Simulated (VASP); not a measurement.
# Vibrations of InP at several levels of theory, part 2 of 3

Aim: the vibrations of InP at the zone centre, at several levels of theory. The starting structure is a measured crystal structure from the Crystallography Open Database.

VASP 6.6.1.

Results so far: LDA T2 303.1 cm⁻¹.

## (3) Modes with LDA at the measured cell

Level of this step: LDA; plane waves and PAW (In_d, P) (VASP).

A relaxation of the atoms in the fixed cell, not shown, had nothing to move.

INCAR

```
SYSTEM = InP
PREC = Accurate
ENCUT = 450
EDIFF = 1E-08
NELM = 100
ISMEAR = 0
SIGMA = 0.03
LREAL = .FALSE.
ALGO = Normal
GGA = CA
NBANDS = 15
LORBIT = 11
LWAVE = .FALSE.
LCHARG = .FALSE.
KPAR = 2
IBRION = 8
LEPSILON = .TRUE.
ISIF = 2
```

POSCAR

```
InP
1.0
    0.0000000000      2.9343500000      2.9343500000
    2.9343500000      0.0000000000      2.9343500000
    2.9343500000      2.9343500000      0.0000000000
In P
1 1
Direct
    0.0000000000      0.0000000000      0.0000000000
    0.7500000000      0.7500000000      0.7500000000
```

KPOINTS

```
Automatic mesh
0
Gamma
6 6 6
0 0 0
```

PAW data sets: In_d and P (LDA family, release 64).

Run with:

```
$ mpirun -np 2 vasp_std
```

The program printed:

```text
[... set-up lines as in an earlier step ...]
 entering main loop
       N       E                     dE             d eps       ncg     rms          rms(c)
DAV:   1     0.103075083555E+03    0.10308E+03   -0.76933E+03   480   0.118E+03
DAV:   2    -0.284423813565E+01   -0.10592E+03   -0.10114E+03   494   0.279E+02
DAV:   3    -0.990877565293E+01   -0.70645E+01   -0.70249E+01   634   0.765E+01
DAV:   4    -0.100847879584E+02   -0.17601E+00   -0.17595E+00   595   0.131E+01
[...]
DAV:  13    -0.965542219136E+01    0.29875E-07   -0.39567E-07   641   0.346E-03    0.994E-03
DAV:  14    -0.965542216785E+01    0.23510E-07   -0.42177E-08   585   0.311E-03    0.266E-03
DAV:  15    -0.965542216056E+01    0.72901E-08   -0.28721E-08   599   0.154E-03
   1 F= -.96554222E+01 E0= -.96554222E+01  d E =-.541871E-23
 Linear response reoptimize wavefunctions to high precision
DAV:   1    -0.965542216068E+01   -0.12733E-09   -0.14009E-09   539   0.245E-04
DAV:   2    -0.965542216077E+01   -0.82082E-10   -0.47382E-11   380   0.657E-05
 Linear response G [H, r] |phi>, progress :
  Direction:   1
[...]
RMM:  25    -0.236972873734E+00   -0.75997E-08   -0.10831E-09  1085   0.156E-05    0.439E-07
 first order change of Fermi-energy   0.21873E-04
 force on displaced ion       1 direction 1 :  -7.850   0.000   0.000
 Born effective charge ion    1 direction 1 :   2.621   0.000   0.000
 Linear response progress:
  Degree of freedom:   2/  2
       N       E                     dE             d eps       ncg     rms          rms(c)
RMM:   1    -0.500441094396E-01   -0.50044E-01    0.36262E-02  2913   0.181E+00
RMM:   2    -0.482812488377E-01    0.17629E-02   -0.42096E-04  2266   0.633E-01    0.150E-01
RMM:   3    -0.488188607209E-01   -0.53761E-03   -0.15581E-03  2545   0.268E-01    0.579E-02
RMM:   4    -0.490559030775E-01   -0.23704E-03   -0.22236E-04  2591   0.103E-01    0.179E-02
[...]
RMM:  14    -0.490758358075E-01   -0.26548E-07   -0.67823E-09  2114   0.775E-06    0.832E-06
RMM:  15    -0.490758175766E-01    0.18231E-07    0.16371E-09  1672   0.507E-06    0.281E-06
RMM:  16    -0.490758236729E-01   -0.60963E-08    0.26727E-09  1135   0.399E-06    0.115E-06
 first order change of Fermi-energy   0.15122E-03
 force on displaced ion       2 direction 1 :  -7.809   0.000   0.000
 Born effective charge ion    2 direction 1 :  -3.266   0.000   0.000
 Born effective charges drift removed
 Linear response finished
```

Elapsed: 4.5 min, on 2 MPI ranks of AMD EPYC 7R43, shared host; peak memory 0.35 GiB; 8.9 min of CPU time.

OUTCAR, selected parts (step 3):

```text
  Total       -0.4440390     -0.4440390     -0.4440390      0.0000000     -0.0000000     -0.0000000
  in kB      -14.0788110    -14.0788110    -14.0788110      0.0000000     -0.0000000     -0.0000000
  external PRESSURE =     -14.0788110 kB  Pullay stress =       0.0000000 kB

 POSITION                                       TOTAL-FORCE (eV/Angst)
 -----------------------------------------------------------------------------------
      0.00000      0.00000      0.00000         0.000000      0.000000      0.000000
      4.40152      4.40152      4.40152        -0.000000     -0.000000     -0.000000
 -----------------------------------------------------------------------------------
    total drift:                               -0.000000     -0.000000     -0.000000

 MACROSCOPIC STATIC DIELECTRIC TENSOR (including local field effects in DFT)
 ------------------------------------------------------
          39.976604     0.000000    -0.000000
[... 6 lines left out ...]
           3.971903     0.000000     0.000000
           0.000000     3.971903    -0.000000
           0.000000    -0.000000     3.971903
 ------------------------------------------------------

[... 1 part as in an earlier step ...]

[... 1 further part left out ...]
```

With LDA at the measured cell the mode is T2 295.2 cm⁻¹, -7.9 cm⁻¹ from LDA.

## (4) Modes with PBEsol

PBEsol restores the gradient expansion of exchange and is tuned for the cells of solids. The cell comes from a relaxation at this level, not shown (50.80 Å³).

INCAR: that of step 3 with these lines changed.

```diff
@@ -9,3 +9,3 @@
 ALGO = Normal
-GGA = CA
+GGA = PS
 NBANDS = 15
```

POSCAR

```
InP
1.0
    0.0000000000      2.9394986573      2.9394986573
    2.9394986573      0.0000000000      2.9394986573
    2.9394986573      2.9394986573      0.0000000000
In P
1 1
Direct
    0.0000000000      0.0000000000      0.0000000000
    0.7500000000      0.7500000000      0.7500000000
```

KPOINTS is that of step 3.

PAW data sets: In_d and P (PBE family, release 64).

Run with:

```
$ mpirun -np 2 vasp_std
```

The program printed:

```text
[banner, memory and clock lines left out]
running    2 mpi-ranks, on    1 nodes
[...]
|                                                                             |
|               ----> ADVICE to this user running VASP <----                  |
|                                                                             |
|     You enforced a specific xc type in the INCAR file but a different       |
|     [... a line on the potential file left out ...]
|     I HOPE YOU KNOW WHAT YOU ARE DOING!                                     |
|                                                                             |

 LDA part: xc-table for (Slater+PW92), standard interpolation
 POSCAR, INCAR and KPOINTS ok, starting setup
[...]
entering main loop
       N       E                     dE             d eps       ncg     rms          rms(c)
DAV:   1     0.106373981990E+03    0.10637E+03   -0.79321E+03   480   0.119E+03
DAV:   2    -0.248347224434E+01   -0.10886E+03   -0.10431E+03   529   0.288E+02
[...]
RMM:  19    -0.234782219470E+00    0.18409E-08   -0.52120E-08  1558   0.105E-05    0.655E-07
 first order change of Fermi-energy   0.36823E-04
 force on displaced ion       1 direction 1 :  -7.873   0.000   0.000
 Born effective charge ion    1 direction 1 :   2.615   0.000   0.000
 Linear response progress:
  Degree of freedom:   2/  2
       N       E                     dE             d eps       ncg     rms          rms(c)
RMM:   1    -0.497494944785E-01   -0.49749E-01    0.38036E-02  2874   0.180E+00
RMM:   2    -0.480123301979E-01    0.17372E-02   -0.49373E-04  2263   0.621E-01    0.144E-01
RMM:   3    -0.485544889481E-01   -0.54216E-03   -0.14515E-03  2550   0.261E-01    0.574E-02
RMM:   4    -0.488199017622E-01   -0.26541E-03   -0.21201E-04  2591   0.993E-02    0.172E-02
[...]
RMM:  10    -0.488473561884E-01   -0.29558E-07    0.16371E-08  2736   0.212E-04    0.441E-05
RMM:  11    -0.488474805523E-01   -0.12436E-06   -0.87777E-08  2852   0.794E-05    0.344E-05
RMM:  12    -0.488474773388E-01    0.32135E-08    0.58819E-08  2855   0.339E-05    0.266E-05
 first order change of Fermi-energy   0.15879E-03
 force on displaced ion       2 direction 1 :  -7.846   0.000   0.000
 Born effective charge ion    2 direction 1 :  -3.195   0.000   0.000
 Born effective charges drift removed
 Linear response finished
```

The job ended after 5.7 min (2 MPI ranks; peak memory 0.41 GiB).

From OUTCAR (step 4):

```text
  Total        0.0001708      0.0001708      0.0001708      0.0000000      0.0000000      0.0000000
  in kB        0.0053857      0.0053857      0.0053857      0.0000000      0.0000000      0.0000000
  external PRESSURE =       0.0053857 kB  Pullay stress =       0.0000000 kB

 POSITION                                       TOTAL-FORCE (eV/Angst)
 -----------------------------------------------------------------------------------
      0.00000      0.00000      0.00000         0.000000      0.000000      0.000000
      4.40925      4.40925      4.40925        -0.000000     -0.000000     -0.000000
 -----------------------------------------------------------------------------------
    total drift:                               -0.000000     -0.000000     -0.000000

 MACROSCOPIC STATIC DIELECTRIC TENSOR (including local field effects in DFT)
 ------------------------------------------------------
          30.098707    -0.000000    -0.000000
[... 5 lines left out ...]
 ------------------------------------------------------
           3.833395    -0.000000     0.000000
          -0.000000     3.833395     0.000000
           0.000000     0.000000     3.833395
 ------------------------------------------------------

[... 1 part as in an earlier step ...]

[... 1 further part left out ...]
```

With PBEsol the mode is T2 295.9 cm⁻¹, -7.2 cm⁻¹ from LDA.

## (5) Modes with PBE

PBE, the usual starting point, adds the gradient of the density. The cell comes from a relaxation at this level, not shown (52.89 Å³).

INCAR: that of step 4 with these lines changed.

```diff
@@ -9,3 +9,3 @@
 ALGO = Normal
-GGA = PS
+GGA = PE
 NBANDS = 15
```

POSCAR

```
InP
1.0
    0.0000000000      2.9792891275      2.9792891275
    2.9792891275      0.0000000000      2.9792891275
    2.9792891275      2.9792891275      0.0000000000
In P
1 1
Direct
    0.0000000000      0.0000000000      0.0000000000
    0.7500000000      0.7500000000      0.7500000000
```

KPOINTS is that of step 4.

Run with:

```
$ mpirun -np 2 vasp_std
```

The program printed:

```text
[banner, memory and clock lines left out]
running    2 mpi-ranks, on    1 nodes
[...]
LDA part: xc-table for (Slater+PW92), standard interpolation
 POSCAR, INCAR and KPOINTS ok, starting setup
[...]
entering main loop
       N       E                     dE             d eps       ncg     rms          rms(c)
DAV:   1     0.104915565252E+03    0.10492E+03   -0.77809E+03   494   0.116E+03
DAV:   2    -0.194354520881E+01   -0.10686E+03   -0.10271E+03   529   0.283E+02
DAV:   3    -0.861082024948E+01   -0.66673E+01   -0.66294E+01   599   0.738E+01
DAV:   4    -0.879076293031E+01   -0.17994E+00   -0.17987E+00   644   0.136E+01
[...]
DAV:  14    -0.839521958368E+01   -0.39033E-06   -0.53676E-07   557   0.648E-03    0.192E-03
DAV:  15    -0.839521954278E+01    0.40896E-07   -0.22659E-08   627   0.111E-03    0.161E-03
DAV:  16    -0.839521954094E+01    0.18465E-08   -0.36229E-09   436   0.402E-04
   1 F= -.83952195E+01 E0= -.83952195E+01  d E =-.293915E-19
 Linear response reoptimize wavefunctions to high precision
[...]
RMM:  18    -0.234575552692E+00    0.80688E-08   -0.99818E-08  1627   0.832E-06    0.120E-07
 first order change of Fermi-energy   0.42564E-04
 force on displaced ion       1 direction 1 :  -7.196   0.000   0.000
 Born effective charge ion    1 direction 1 :   2.775   0.000   0.000
 Linear response progress:
  Degree of freedom:   2/  2
       N       E                     dE             d eps       ncg     rms          rms(c)
RMM:   1    -0.499885950412E-01   -0.49989E-01    0.40011E-02  2861   0.172E+00
RMM:   2    -0.483042047734E-01    0.16844E-02   -0.54753E-04  2254   0.593E-01    0.142E-01
RMM:   3    -0.488712851833E-01   -0.56708E-03   -0.13810E-03  2549   0.253E-01    0.567E-02
RMM:   4    -0.491883693189E-01   -0.31708E-03   -0.20464E-04  2585   0.991E-02    0.178E-02
[...]
RMM:  10    -0.492329357834E-01    0.28541E-07    0.90238E-08  2544   0.233E-04    0.509E-05
RMM:  11    -0.492331245846E-01   -0.18880E-06   -0.54704E-08  2870   0.102E-04    0.600E-05
RMM:  12    -0.492331308059E-01   -0.62214E-08    0.54616E-08  2834   0.385E-05    0.485E-05
 first order change of Fermi-energy   0.15309E-03
 force on displaced ion       2 direction 1 :  -7.215   0.000   0.000
 Born effective charge ion    2 direction 1 :  -3.385   0.000   0.000
 Born effective charges drift removed
 Linear response finished
```

The job ended after 5.6 min (2 MPI ranks; peak memory 0.4 GiB; 11 min of CPU time).

From OUTCAR (step 5):

```text
  Total        0.0012654      0.0012654      0.0012654     -0.0000000      0.0000000     -0.0000000
  in kB        0.0383314      0.0383314      0.0383314     -0.0000000      0.0000000     -0.0000000
  external PRESSURE =       0.0383314 kB  Pullay stress =       0.0000000 kB

 POSITION                                       TOTAL-FORCE (eV/Angst)
 -----------------------------------------------------------------------------------
      0.00000      0.00000      0.00000        -0.000000     -0.000000     -0.000000
      4.46893      4.46893      4.46893         0.000000      0.000000      0.000000
 -----------------------------------------------------------------------------------
    total drift:                                0.000000      0.000000      0.000000

 MACROSCOPIC STATIC DIELECTRIC TENSOR (including local field effects in DFT)
 ------------------------------------------------------
          47.064009     0.000000    -0.000000
          -0.000000    47.064009     0.000000
          -0.000000     0.000000    47.064009
 ------------------------------------------------------

 MACROSCOPIC STATIC DIELECTRIC TENSOR IONIC CONTRIBUTION
 ------------------------------------------------------
           4.514258    -0.000000    -0.000000
          -0.000000     4.514258    -0.000000
          -0.000000    -0.000000     4.514258
 ------------------------------------------------------

[... 1 part as in an earlier step ...]

[... 1 further part left out ...]
```

With PBE the mode is T2 283.5 cm⁻¹, -19.6 cm⁻¹ from LDA.

## (6) Modes with PBEsol + D3(BJ)

D3 with Becke-Johnson damping keeps a finite attraction at short range. The cell comes from a relaxation at this level, not shown (49.41 Å³).

INCAR: that of step 5 with these lines changed.

```diff
@@ -9,3 +9,4 @@
 ALGO = Normal
-GGA = PE
+GGA = PS
+IVDW = 12
 NBANDS = 15
@@ -15,4 +16,6 @@
 KPAR = 2
-IBRION = 8
-LEPSILON = .TRUE.
+IBRION = 6
+NFREE = 2
+POTIM = 0.015
+NSW = 1
 ISIF = 2
```

POSCAR

```
InP
1.0
    0.0000000000      2.9124339539      2.9124339539
    2.9124339539      0.0000000000      2.9124339539
    2.9124339539      2.9124339539      0.0000000000
In P
1 1
Direct
    0.0000000000      0.0000000000      0.0000000000
    0.7500000000      0.7500000000      0.7500000000
```

KPOINTS is that of step 5.

Run with:

```
$ mpirun -np 2 vasp_std
```

The program printed:

```text
[banner, memory and clock lines left out]
running    2 mpi-ranks, on    1 nodes
[...]
[... a notice as in an earlier step ...]

 LDA part: xc-table for (Slater+PW92), standard interpolation
 POSCAR, INCAR and KPOINTS ok, starting setup
[...]
entering main loop
       N       E                     dE             d eps       ncg     rms          rms(c)
DAV:   1     0.107928235290E+03    0.10793E+03   -0.77006E+03   487   0.119E+03
DAV:   2    -0.257772519926E+01   -0.11051E+03   -0.10688E+03   529   0.300E+02
DAV:   3    -0.937528166977E+01   -0.67976E+01   -0.67713E+01   627   0.763E+01
DAV:   4    -0.954775748704E+01   -0.17248E+00   -0.17244E+00   611   0.130E+01
[...]
DAV:  13    -0.913391699417E+01   -0.11934E-07   -0.66527E-07   571   0.485E-03    0.103E-02
DAV:  14    -0.913391704427E+01   -0.50097E-07   -0.10899E-07   627   0.380E-03    0.246E-03
DAV:  15    -0.913391705252E+01   -0.82573E-08   -0.13580E-08   430   0.122E-03
   1 F= -.97420175E+01 E0= -.97420175E+01  d E =-.692297E-16
[... from here on, the cycles between the ionic steps are left out ...]
   2 F= -.97410718E+01 E0= -.97410718E+01  d E =-.185272E-12
   3 F= -.97410717E+01 E0= -.97410717E+01  d E =-.187337E-12
   4 F= -.97410691E+01 E0= -.97410691E+01  d E =-.187272E-12
   5 F= -.97410692E+01 E0= -.97410692E+01  d E =-.187542E-12
 Finite differences progress:
  Degree of freedom:   2/  2
  Displacement:        2/  2
  Total:               4/  4
```

The job ended after 57 s (2 MPI ranks; peak memory 0.32 GiB).

OUTCAR, selected parts (step 6):

```text
 Edisp (eV)   -0.60810

 Edisp (eV)   -0.60810

  Total       0.00173     0.00450     0.00450     0.00000    -0.13379     0.00000
  in kB       0.05609     0.14580     0.14580     0.00000    -4.33832     0.00000
  external pressure =        0.12 kB  Pullay stress =        0.00 kB

 POSITION                                       TOTAL-FORCE (eV/Angst)
 -----------------------------------------------------------------------------------
      0.00000      0.00000      0.00000        -0.126424      0.000000      0.000000
      4.35365      4.36865      4.36865         0.126424      0.000000      0.000000
 -----------------------------------------------------------------------------------
    total drift:                               -0.000021     -0.000000      0.000000

  FREE ENERGIE OF THE ION-ELECTRON SYSTEM (eV)
  ---------------------------------------------------
  free  energy   TOTEN  =        -9.7410691732 eV

  energy  without entropy=       -9.7410691732  energy(sigma->0) =       -9.74106917

[... 1 part as in an earlier step ...]

[... 2 further parts left out ...]
[key lines of the parts left out:]
E-fermi :   5.4664
```

The last energy, forces and stress in OUTCAR belong to the last displaced cell, not to that of POSCAR.

With PBEsol + D3(BJ) the mode is T2 306.5 cm⁻¹, +3.4 cm⁻¹ from LDA.

## (7) Modes with r2SCAN

r2SCAN adds the kinetic-energy density, costs more than a GGA and is run with LASPH. The cell comes from a relaxation at this level, not shown (51.48 Å³).

INCAR: that of step 6 with these lines changed.

```diff
@@ -9,4 +9,4 @@
 ALGO = Normal
-GGA = PS
-IVDW = 12
+METAGGA = R2SCAN
+LASPH = .TRUE.
 NBANDS = 15
```

POSCAR

```
InP
1.0
    0.0000000000      2.9526128225      2.9526128225
    2.9526128225      0.0000000000      2.9526128225
    2.9526128225      2.9526128225      0.0000000000
In P
1 1
Direct
    0.0000000000      0.0000000000      0.0000000000
    0.7500000000      0.7500000000      0.7500000000
```

KPOINTS is that of step 6.

Run with:

```
$ mpirun -np 2 vasp_std
```

The program printed:

```text
[banner, memory and clock lines left out]
running    2 mpi-ranks, on    1 nodes
[...]
[... a notice as in an earlier step ...]

 LDA part: xc-table for (None), standard interpolation
 POSCAR, INCAR and KPOINTS ok, starting setup
[...]
entering main loop
       N       E                     dE             d eps       ncg     rms          rms(c)
DAV:   1     0.841000996065E+02    0.84100E+02   -0.79539E+03   480   0.121E+03
DAV:   2    -0.278163153221E+02   -0.11192E+03   -0.10662E+03   529   0.301E+02
DAV:   3    -0.356660119435E+02   -0.78497E+01   -0.77990E+01   613   0.809E+01
DAV:   4    -0.358838281248E+02   -0.21782E+00   -0.21773E+00   624   0.147E+01
[...]
DAV:  16    -0.322878157535E+02    0.20106E-07   -0.27065E-08   570   0.209E-03    0.754E-03
DAV:  17    -0.322878157838E+02   -0.30299E-07   -0.11383E-08   387   0.135E-03    0.958E-04
DAV:  18    -0.322878157755E+02    0.83060E-08   -0.23208E-09   289   0.563E-04
   1 F= -.32287816E+02 E0= -.32287816E+02  d E =-.538028E-16
[... from here on, the cycles between the ionic steps are left out ...]
   2 F= -.32286940E+02 E0= -.32286940E+02  d E =-.183712E-12
   3 F= -.32286941E+02 E0= -.32286941E+02  d E =-.185179E-12
   4 F= -.32286934E+02 E0= -.32286934E+02  d E =-.183862E-12
   5 F= -.32286933E+02 E0= -.32286933E+02  d E =-.184092E-12
 Finite differences progress:
  Degree of freedom:   2/  2
  Displacement:        2/  2
  Total:               4/  4
```

Elapsed: 5.1 min, on 2 MPI ranks; peak memory 0.31 GiB.

OUTCAR, selected parts (step 7):

```text
  Total       -0.0043476     -0.0019644     -0.0019644      0.0000000     -0.1131837      0.0000000
  in kB       -0.1353031     -0.0611342     -0.0611342      0.0000000     -3.5224504      0.0000000
  external PRESSURE =      -0.0858572 kB  Pullay stress =       0.0000000 kB

 POSITION                                       TOTAL-FORCE (eV/Angst)
 -----------------------------------------------------------------------------------
      0.00000      0.00000      0.00000        -0.117498      0.000000      0.000000
      4.41392      4.42892      4.42892         0.117498      0.000000      0.000000
 -----------------------------------------------------------------------------------
    total drift:                                0.000239     -0.000000     -0.000000

  FREE ENERGIE OF THE ION-ELECTRON SYSTEM (eV)
  ---------------------------------------------------
  free  energy   TOTEN  =       -32.2869331956 eV

  energy  without entropy=      -32.2869331956  energy(sigma->0) =      -32.28693320

[... 1 part as in an earlier step ...]

[... 2 further parts left out ...]
[key lines of the parts left out:]
E-fermi :   4.9334
```

With r2SCAN the mode is T2 295.4 cm⁻¹, -7.7 cm⁻¹ from LDA.

## Correction: too coarse a k mesh for the dielectric tensor

The dielectric tensor of the phonon run in step 5 comes from a 6×6×6 mesh. It converges far more slowly with the k mesh than the energy does, because the transitions with the least energy weigh most and often lie in a small part of the zone. VASP doesn't warn of that, so only denser meshes can show it.

The rerun has a denser mesh (without the modes, to save time). Changes to INCAR:

```diff
-KPAR = 2
-IBRION = 8
```

KPOINTS:

```
Automatic mesh
0
Gamma
48 48 48
0 0 0
```

VASP rounds the bands to 16 for these ranks. Before and after:

| run | k mesh | ε∞ xx | wall time |
| --- | --- | --- | --- |
| first run | 6×6×6 | 47.064 | 5.6 min |
| the same again | 6×6×6 | 47.064 | 24 s (on 32 ranks) |
| test | 9×9×9 | 21.454 | 27 s (on 32 ranks) |
| test | 12×12×12 | 15.511 | 54 s (on 32 ranks) |
| test | 18×18×18 | 12.683 | 2.5 min (on 32 ranks) |
| test | 24×24×24 | 12.092 | 5.2 min (on 32 ranks) |
| test | 36×36×36 | 11.858 | 53 min |
| rerun | 48×48×48 | 11.824 | 85 min |

The last two rows agree within 0.034 in ε∞, so these results are converged in this setting to about that. The first run was on 2 MPI ranks of AMD EPYC 7R43 (Zen 3), shared host. The new runs used another build of VASP 6.6.1, and the rerun was on 8 MPI ranks of AMD EPYC (Zen 4) in a virtual machine, shared host.

The same test was made on these other runs of the study:

| run | quantity | first | rerun | wall time, on various hosts |
| --- | --- | --- | --- | --- |
| LDA phonon run (step 3), rerun on 48×48×48 | ε∞ xx | 39.977 | 11.886 | 4.5 min (2 ranks) → 88 min (8 ranks) |
| PBEsol phonon run (step 4), rerun on 36×36×36 | ε∞ xx | 30.099 | 11.531 | 5.7 min (2 ranks) → 24 min (8 ranks) |

ε∞ xx goes from 47.064 to 11.824 (-74.9 %). The new values replace the first ones. Whatever else rests on the first run is still printed as it gave it, and may be off too.

[end of part 2 of 3]

[Lines on the potential files, build, host, timing and source positions are cut from VASP's logs without a mark.]

[Logs are printed without paths, hosts, clocks, repeated set-up lines and the standing remarks that a program may print on its own settings, such as how far it seeks lower states.]

[Hosts, paths, dates, database ids (printed as entryN), source tags and the programs' standing remarks are cut or masked in the printed files.]
